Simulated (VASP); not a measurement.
# Se (P4/mbm) in VASP: a series of runs, part 2 of 2

VASP 6.6.1. The steps go on from the part before.

## 3. Single point, PBE

This run uses another cell than the first one, of 24.48 Å³/atom.

The input, INCAR:

```
PREC = Accurate
ENCUT = 520
EDIFF = 1E-7
ISMEAR = 0
SIGMA = 0.1
LREAL = False
LASPH = True
NELM = 80
ALGO = Normal
ISIF = 2
LWAVE = False
LCHARG = False
GGA = PE
NBANDS = 27
```

The input, KPOINTS:

```
Automatic mesh
0
Gamma
  4 4 8
```

The input, POSCAR:

```
Se
1.0
    7.3868635042      0.0000000000      0.0000000000
    0.0000000000      7.3868635042      0.0000000000
    0.0000000000      0.0000000000      2.6918457368
Se
6
Direct
    0.1525678116      0.3474321884      0.0000000000
    0.3474321884      0.8474321884      0.0000000000
    0.8474321884      0.6525678116      0.0000000000
    0.6525678116      0.1525678116      0.0000000000
    0.0000000000      0.0000000000      0.0000000000
    0.5000000000      0.5000000000      0.0000000000
```

Potentials or basis: VASP PAW PBE potentials, release 64 (Se).

On the command line:

```console
cat potpaw_PBE.64/Se/POTCAR > POTCAR
mpirun -np 1 vasp_std > vasp.out
```

OUTCAR:

```text
PREC = Accurate
   ENCUT = 520
   EDIFF = 1E-7
   ISMEAR = 0
   LREAL = False
   LASPH = True
   NELM = 80
   ISIF = 2
   GGA = PE

 ion  position               nearest neighbor table
   1  0.153  0.347  0.000-
   2  0.347  0.847  0.000-
   3  0.847  0.653  0.000-
   4  0.653  0.153  0.000-
   5  0.000  0.000  0.000-
   6  0.500  0.500  0.000-

  LATTYP: Found a simple tetragonal cell.
 ALAT       =     7.3868635042
 C/A-ratio  =     0.3644098385

  Lattice vectors:

 A1 = (   7.3868635042,   0.0000000000,   0.0000000000)
 A2 = (   0.0000000000,   7.3868635042,   0.0000000000)
 A3 = (   0.0000000000,   0.0000000000,   2.6918457368)

Analysis of symmetry for initial positions (statically):
=====================================================================
 Subroutine PRICEL returns:
 Original cell was already a primitive cell.

 Routine SETGRP: Setting up the symmetry group for a
 simple tetragonal supercell.

 Subroutine GETGRP returns: Found 16 space group operations
 (whereof  8 operations were pure point group operations)
 out of a pool of 16 trial point group operations.

The static configuration has the point symmetry C_4h.
 The point group associated with its full space group is D_4h.

Analysis of symmetry for dynamics (positions and initial velocities):
=====================================================================
 Subroutine PRICEL returns:
 Original cell was already a primitive cell.

 Routine SETGRP: Setting up the symmetry group for a
 simple tetragonal supercell.

 Subroutine GETGRP returns: Found 16 space group operations
 (whereof  8 operations were pure point group operations)
 out of a pool of 16 trial point group operations.

The dynamic configuration has the point symmetry C_4h.
 The point group associated with its full space group is D_4h.

 Subroutine INISYM returns: Found 16 space group operations
 (whereof  8 operations are pure point group operations),
 and found     1 'primitive' translations

----------------------------------------------------------------------------------------

                                     Primitive cell

  volume of cell :     146.8826

  direct lattice vectors                    reciprocal lattice vectors
     7.386863504  0.000000000  0.000000000     0.135375454  0.000000000  0.000000000
     0.000000000  7.386863504  0.000000000     0.000000000  0.135375454  0.000000000
     0.000000000  0.000000000  2.691845737     0.000000000  0.000000000  0.371492313

  length of vectors
     7.386863504  7.386863504  2.691845737     0.135375454  0.135375454  0.371492313

  position of ions in fractional coordinates (direct lattice)
     0.152567812  0.347432188  0.000000000
     0.347432188  0.847432188  0.000000000
     0.847432188  0.652567812  0.000000000
     0.652567812  0.152567812  0.000000000
     0.000000000  0.000000000  0.000000000
     0.500000000  0.500000000  0.000000000

  ion indices of the primitive-cell ions
   primitive index   ion index
                 1           1
                 2           2
                 3           3
                 4           4
                 5           5
[... 27 lines left out ...]

 Following reciprocal coordinates:
            Coordinates               Weight
  0.000000  0.000000  0.000000      1.000000
  0.250000  0.000000  0.000000      4.000000
  0.500000  0.000000  0.000000      2.000000
  0.250000  0.250000  0.000000      4.000000
  0.500000  0.250000  0.000000      4.000000
  0.500000  0.500000  0.000000      1.000000
[... 16 lines left out ...]
  0.500000  0.250000  0.375000      8.000000
  0.500000  0.500000  0.375000      2.000000
 [... further k-points ...]
   k-points           NKPTS =     30   k-points in BZ     NKDIM =     30   number of bands    NBANDS=     27
   number of dos      NEDOS =    301   number of ions     NIONS =      6
   total plane-waves  NPLWV =  62720
   dimension x,y,z NGX =    56 NGY =   56 NGZ =   20
   dimension x,y,z NGXF=   112 NGYF=  112 NGZF=   40
   ions per type =               6
   NGX,Y,Z   is equivalent  to a cutoff of  12.60, 12.60, 12.35 a.u.
   NGXF,Y,Z  is equivalent  to a cutoff of  25.21, 25.21, 24.70 a.u.
 SYSTEM =  unknown system
   PREC   = accura    normal or accurate (medium, high low for compatibility)
   ISTART =      0    job   : 0-new  1-cont  2-samecut
   ICHARG =      2    charge: 1-file 2-atom 10-const
   ISPIN  =      1    spin polarized calculation?
   LNONCOLLINEAR =      F non collinear calculations
   LSORBIT =      F    spin-orbit coupling
   LASPH  =      T    aspherical Exc in radial PAW
   ENCUT  =  520.0 eV  38.22 Ry    6.18 a.u.  13.73 13.73  5.01*2*pi/ulx,y,z
   NELM   =     80;   NELMIN=  2; NELMDL= -5     # of ELM steps
   EDIFF  = 0.1E-06   stopping-criterion for ELM
   LREAL  =      F    real-space projection
   EDIFFG = 0.1E-05   stopping-criterion for IOM
   NSW    =      0    number of steps for IOM
   IBRION =     -1    ionic relax: 0-MD 1-quasi-New 2-CG
   NFREE  =      0    steps in history (QN), initial steepest desc. (CG)
   ISIF   =      2    stress and relaxation
   ISYM   =      2    0-nonsym 1-usesym 2-fastsym
   POTIM  = 0.5000    time-step for ionic-motion
   TEBEG  =    0.0;   TEEND  =   0.0 temperature during run
   PSTRESS=    0.0 pullay stress
   NELECT =      36.0000    total number of electrons
   NUPDOWN=      -1.0000    fix difference up-down
   EMIN   =  10.00;   EMAX   =-10.00  energy-range for DOS
   EFERMI =   0.00;   METHOD = LEGACY
   ISMEAR =     0;   SIGMA  =   0.10  broadening in eV -4-tet -1-fermi 0-gaus
   EFERMI_NEDOS =   21; number of points for ismear=-14 and -15
   IALGO  =     38    algorithm
   IMIX   =      4    mixing-type and parameters
     AMIX     =   0.40;   BMIX     =  1.00
     AMIX_MAG =   1.60;   BMIX_MAG =  1.00
  volume/ion in A,a.u.               =      24.48       165.20
  Fermi-wavevector in a.u.,A,eV,Ry     =   1.024516  1.936055 14.281134  1.049634
  Thomas-Fermi vector in A             =   2.158308
   LORBIT       =      0    0 simple, 1 ext, 2 COOP (PROOUT), +10 PAW based schemes
   GGA     = PE    functional components
   LHFCALC =     F    Hartree Fock is set to
   AEXX    =    0.0000 exact exchange contribution
   IVDW    =     0    specifies the selected vdW correction
   LEPSILON=     F    determine dielectric tensor
   LRPA    =     F    only Hartree local field effects (RPA)
 non-spin polarized calculation
 Gauss-broadening in eV      SIGMA  =   0.10
  energy-cutoff  :      520.00
  volume of cell :      146.88
 maximum number of plane-waves:      3992
 NGX is ok and might be reduce to    56
   NGX = 27   NGY = 27   NGZ = 11

 number of electron      35.9999991 magnetization

 Free energy of the ion-electron system (eV)
  ---------------------------------------------------
  ext. energy  EPLUGINS =         0.00000000
  ---------------------------------------------------
  free energy    TOTEN  =       -19.53493582 eV

  energy without entropy =      -19.51964542  energy(sigma->0) =      -19.52729062

 E-fermi :   3.7288     XC(G=0):  -9.4645

 val. band max:        3.7049306184   @ k =   0.2500   0.2500   0.5000
 cond. band min:       3.7316076916   @ k =   0.2500   0.0000   0.1250
 fundamental gap:      0.0266770731
 Fermi energy:         3.7287778058

 k-point     1 :       0.0000    0.0000    0.0000
  band No.  band energies     occupation
      1     -12.1555      2.00000
      2     -11.1990      2.00000
      3     -10.2810      2.00000
      4     -10.1596      2.00000
      5     -10.1596      2.00000
      6      -9.1982      2.00000
[... 709 lines left out ...]
     26       9.2711      0.00000
     27       9.8203      0.00000

 [... further k-points ...]

------------------------ aborting loop because EDIFF is reached ----------------------------------------

  FORCE on cell =-STRESS in cart. coord.  units (eV):
  Direction    XX          YY          ZZ          XY          YZ          ZX
  --------------------------------------------------------------------------------------
  -------------------------------------------------------------------------------------
  Total        0.3844358      0.3844358      0.3735429      0.0000000      0.0000000      0.0000000
  in kB        4.1933787      4.1933787      4.0745598      0.0000000      0.0000000      0.0000000
  external PRESSURE =       4.1537724 kB  Pullay stress =       0.0000000 kB

 VOLUME and BASIS-vectors are now :
 -----------------------------------------------------------------------------
  energy-cutoff  :      520.00
  volume of cell :      146.88
      direct lattice vectors                 reciprocal lattice vectors
     7.386863504  0.000000000  0.000000000     0.135375454  0.000000000  0.000000000
     0.000000000  7.386863504  0.000000000     0.000000000  0.135375454  0.000000000
     0.000000000  0.000000000  2.691845737     0.000000000  0.000000000  0.371492313

 POSITION                                       TOTAL-FORCE (eV/Angst)
 -----------------------------------------------------------------------------------
      1.12700      2.56643      0.00000         0.003357     -0.003357     -0.000000
      2.56643      6.25987      0.00000        -0.003357     -0.003357      0.000000
      6.25987      4.82043      0.00000        -0.003357      0.003357      0.000000
      4.82043      1.12700      0.00000         0.003357      0.003357     -0.000000
      0.00000      0.00000      0.00000         0.000000      0.000000      0.000000
      3.69343      3.69343      0.00000         0.000000      0.000000      0.000000
 -----------------------------------------------------------------------------------
    total drift:                               -0.000000      0.000000      0.000000

  FREE ENERGIE OF THE ION-ELECTRON SYSTEM (eV)
  ---------------------------------------------------
  free  energy   TOTEN  =       -19.5349358201 eV

  energy  without entropy=      -19.5196454250  energy(sigma->0) =      -19.52729062
```

OSZICAR:

```text
N       E                     dE             d eps       ncg     rms          rms(c)
DAV:   1     0.182771393702E+03    0.18277E+03   -0.14937E+04  1620   0.114E+03
DAV:   2    -0.545362092893E+01   -0.18823E+03   -0.18093E+03  2215   0.185E+02
DAV:   3    -0.194968212864E+02   -0.14043E+02   -0.13840E+02  2041   0.533E+01
DAV:   4    -0.196554000458E+02   -0.15858E+00   -0.15791E+00  1960   0.647E+00
DAV:   5    -0.196566587343E+02   -0.12587E-02   -0.12582E-02  1939   0.589E-01    0.906E+00
DAV:   6    -0.195208010400E+02    0.13586E+00   -0.40063E-01  1929   0.303E+00    0.539E+00
DAV:   7    -0.195337004950E+02   -0.12899E-01   -0.10470E-01  1789   0.138E+00    0.158E+00
DAV:   8    -0.195349384747E+02   -0.12380E-02   -0.39739E-03  1856   0.355E-01    0.185E-01
DAV:   9    -0.195348939035E+02    0.44571E-04   -0.11078E-03  1851   0.192E-01    0.707E-02
DAV:  10    -0.195349257364E+02   -0.31833E-04   -0.17666E-04  1845   0.679E-02    0.201E-02
DAV:  11    -0.195349339108E+02   -0.81744E-05   -0.20341E-05  1873   0.222E-02    0.108E-02
DAV:  12    -0.195349357501E+02   -0.18393E-05   -0.46844E-06  1822   0.104E-02    0.349E-03
DAV:  13    -0.195349358201E+02   -0.69945E-07   -0.52393E-07  1762   0.355E-03
   1 F= -.19534936E+02 E0= -.19527291E+02  d E =-.152904E-01
```

stdout:

```text
POSCAR found type information on POSCAR Se
 POSCAR found :  1 types and       6 ions
 scaLAPACK will be used
 LDA part: xc-table for (Slater+PW92), standard interpolation
 POSCAR, INCAR and KPOINTS ok, starting setup
 FFT: planning ... GRIDC
 FFT: planning ... GRID_SOFT
 FFT: planning ... GRID
 WAVECAR not read
 entering main loop
```

Wall time 71 s (1 thread of AMD EPYC 9R45 (Zen 5), shared host); peak memory 0.23 GiB.

What came out:

```
Free energy            : -19.5349 eV
Pressure               : 0.4 GPa
Largest force          : 0.005 eV/Å
Band gap on the k mesh : zero (bands 18 and 19 overlap by 2.84 eV)
```

Forces in eV/Å, atoms in the order of the input:
```
Se   0.003 -0.003  0.000
Se  -0.003 -0.003  0.000
Se  -0.003  0.003  0.000
Se   0.003  0.003  0.000
Se   0.000  0.000  0.000
Se   0.000  0.000  0.000
```

Levels at points of the mesh, in eV from the Fermi level:
| k point | band 16 | band 17 | band 18 | band 19 | band 20 | band 21 |
| --- | --- | --- | --- | --- | --- | --- |
| (0.00, 0.00, 0.00) | -0.47 | 1.15 | 1.15 | 2.89 | 3.50 | 4.29 |
| (0.50, 0.00, 0.00) | -0.20 | 0.63 | 0.63 | 3.15 | 3.15 | 4.32 |
| (0.50, 0.50, 0.00) | -1.52 | 1.76 | 1.76 | 3.19 | 3.19 | 4.14 |
| (0.00, 0.00, 0.50) | -1.24 | -1.24 | -0.69 | -0.54 | 0.16 | 1.61 |
| (0.50, 0.00, 0.50) | -2.89 | -1.14 | -1.14 | 0.65 | 0.65 | 1.96 |
| (0.50, 0.50, 0.50) | -2.47 | -0.68 | -0.68 | 0.60 | 0.60 | 0.68 |

## 4. Relaxation of cell and atoms, PBE

The input, INCAR:

```
SYSTEM = Se
PREC = Accurate ; ENCUT = 600
EDIFF = 1E-7 ; ISMEAR = 0
SIGMA = 0.1 ; LREAL = .False.
LASPH = .True. ; NELM = 60
ALGO = Normal ; ISIF = 3
LWAVE = .False. ; LCHARG = .False.
GGA = PE ; IBRION = 2
NSW = 90 ; EDIFFG = -0.04
```

The input, KPOINTS:

```
regular mesh
0
Gamma
  4 4 8
  0 0 0
```

The input, POSCAR:

```
Se
1.0
    6.5276953700      0.0000000000      0.0000000000
    0.0000000000      6.5276953700      0.0000000000
    0.0000000000      0.0000000000      2.3936046700
Se
6
Direct
    0.1767953900      0.3232046100      0.0000000000
    0.3232046100      0.8232046100      0.0000000000
    0.8232046100      0.6767953900      0.0000000000
    0.6767953900      0.1767953900      0.0000000000
    0.0000000000      0.0000000000      0.0000000000
    0.5000000000      0.5000000000      0.0000000000
```

On the command line:

```console
cat potpaw_PBE.64/Se/POTCAR > POTCAR
mpirun -np 1 vasp_std > vasp.out
```

It took 6.4 min on 1 thread of AMD EPYC 9R45 (Zen 5), shared host; peak memory 0.23 GiB.

Results (log left out):

```yaml
Free_energy: -19.5256 eV
Relaxed_volume: 25.21 Å³/atom
Relaxed_cell: a = 7.490 Å, b = 7.490 Å, c = 2.696 Å, α = 90.00°, β = 90.00°, γ = 90.00°
Space_group_after_relaxing_to_0.1_Å: P4/mbm (No. 127)
Energy_gained_by_relaxing: 980.8 meV/atom
Ionic_steps: 10
Pressure_after_relaxing: 0.0 GPa
```

Stress tensor (GPa, compression positive):
```
 0.06  0.00  0.00
 0.00  0.06  0.00
 0.00  0.00 -0.12
```

Step by step:
```
step  energy change (eV)  largest force (eV/Å)  pressure (GPa)  volume (Å³)
   1              0.0000                1.1636           53.87       101.99
   2             -3.2206                0.2550           -9.17       211.69
   3             -5.7915                0.0913           -0.40       150.83
   4             -5.7940                0.1031            0.04       149.72
   5             -5.7935                0.1148            0.49       148.65
   6             -5.8721                0.0151            0.77       150.10
   7             -5.8820                0.0143            0.61       149.78
   8             -5.8820                0.0163            0.61       149.76
   9             -5.8848                0.0009           -0.11       151.54
  10             -5.8849                0.0017            0.00       151.26
```

Final structure:
```
Se
1.0
     7.49011    0.00000    0.00000
     0.00000    7.49011    0.00000
     0.00000    0.00000    2.69621
Se
6
Direct
  0.17278 0.32722 0.00000
  0.32722 0.82722 0.00000
  0.82722 0.67278 0.00000
  0.67278 0.17278 0.00000
  0.00000 0.00000 0.00000
  0.50000 0.50000 0.00000
```

Levels at points of the mesh, in eV from the Fermi level:
```csv
k point,band 15,band 16,band 17,band 18,band 19,band 20,band 21,band 22
"(0.00, 0.00, 0.00)",-0.87,-0.87,1.86,1.86,2.89,3.46,4.50,4.57
"(0.50, 0.00, 0.00)",0.17,0.17,0.78,0.78,3.13,3.13,4.53,4.53
"(0.50, 0.50, 0.00)",-1.50,-1.50,2.15,2.15,3.15,3.15,4.98,4.98
"(0.00, 0.00, 0.50)",-1.42,-1.16,-1.16,-0.49,0.21,0.25,1.25,1.25
"(0.50, 0.00, 0.50)",-2.90,-2.90,-0.62,-0.62,0.57,0.57,2.27,2.27
"(0.50, 0.50, 0.50)",-1.84,-1.84,-0.37,-0.37,0.38,0.38,0.78,0.78
```

Caveat: the volume moved by over 15 % at a fixed basis, so the end points are rough; the highest band isn't always empty, so the run may have too few bands.

## 5. The runs side by side

| task | cell | cutoff (eV) | gap on the mesh (eV) | pressure (GPa) |
| --- | --- | --- | --- | --- |
| single point | a = 6.528, b = 6.528, c = 2.394 Å, 6 atoms, atomic positions A | 520 | none | 53.9 |
| single point | a = 7.387, b = 7.387, c = 2.692 Å, 6 atoms, atomic positions B | 520 | none | 0.4 |
| relaxation of cell and atoms | relaxed from a = 6.528, b = 6.528, c = 2.394 Å, 6 atoms, atomic positions A | 600 | - | 0.0 |

Alike in all rows: level PBE; potentials or basis VASP PAW PBE potentials, release 64 (Se); no spin polarisation; k mesh 4 × 4 × 8; smearing gaussian 0.1 eV.

Caveats: the stress differs along the axes, from 51 to 59 GPa (at least some runs); forces of over 1 eV/Å act on the atoms, so gaps and moduli don't describe the material at rest (at least some runs); the volume moved by over 15 % at a fixed basis, so the end points are rough (at least some runs); the highest band isn't always empty, so the run may have too few bands (at least some runs).

Absolute energies hang on the potentials; compare differences alone.

The gap in the log of VASP goes by the Fermi energy; the results here count the filled bands.

A closer look at the VASP input:

There is a warning in the output of one of the VASP runs behind these results (Se, PBE, 4×4×8 mesh):

```
Your highest band is occupied at some k-points! Unless you are
performing a calculation for an insulator or semiconductor, without
unoccupied bands, you have included TOO FEW BANDS!! Please increase
the parameter NBANDS in file INCAR to ensure that the highest band
is unoccupied at all k-points. It is always recommended to include
a few unoccupied bands to accelerate the convergence of
molecular-dynamics runs (even for insulators or semiconductors),
since the presence of unoccupied bands improves wavefunction
prediction and helps to suppress 'band-crossings'.
```

With 22 bands the highest one wasn't always empty. A run without an empty band can't tell whether further states should be occupied, and if they should, its results are off.

So the calculation was run again with this line in the INCAR, and nothing else changed:

```
NBANDS = 31
```

The warning no longer appears.

|  | first run | second run |
| --- | --- | --- |
| energy per atom, σ → 0 (eV) | -3.2528 | -3.2528 |
| relaxed volume per atom (Å³) | 25.21 | 25.21 |
| relaxed length of the first cell vector (Å) | 7.490 | 7.490 |
| relaxed length of the third cell vector (Å) | 2.696 | 2.696 |

Here the values hardly move, which could only be known by checking.

Both runs used VASP 6.6.1, the later one in a build with local bug fixes. The second took 6.3 min on one core of an Intel Xeon 6975P-C, on a shared host.
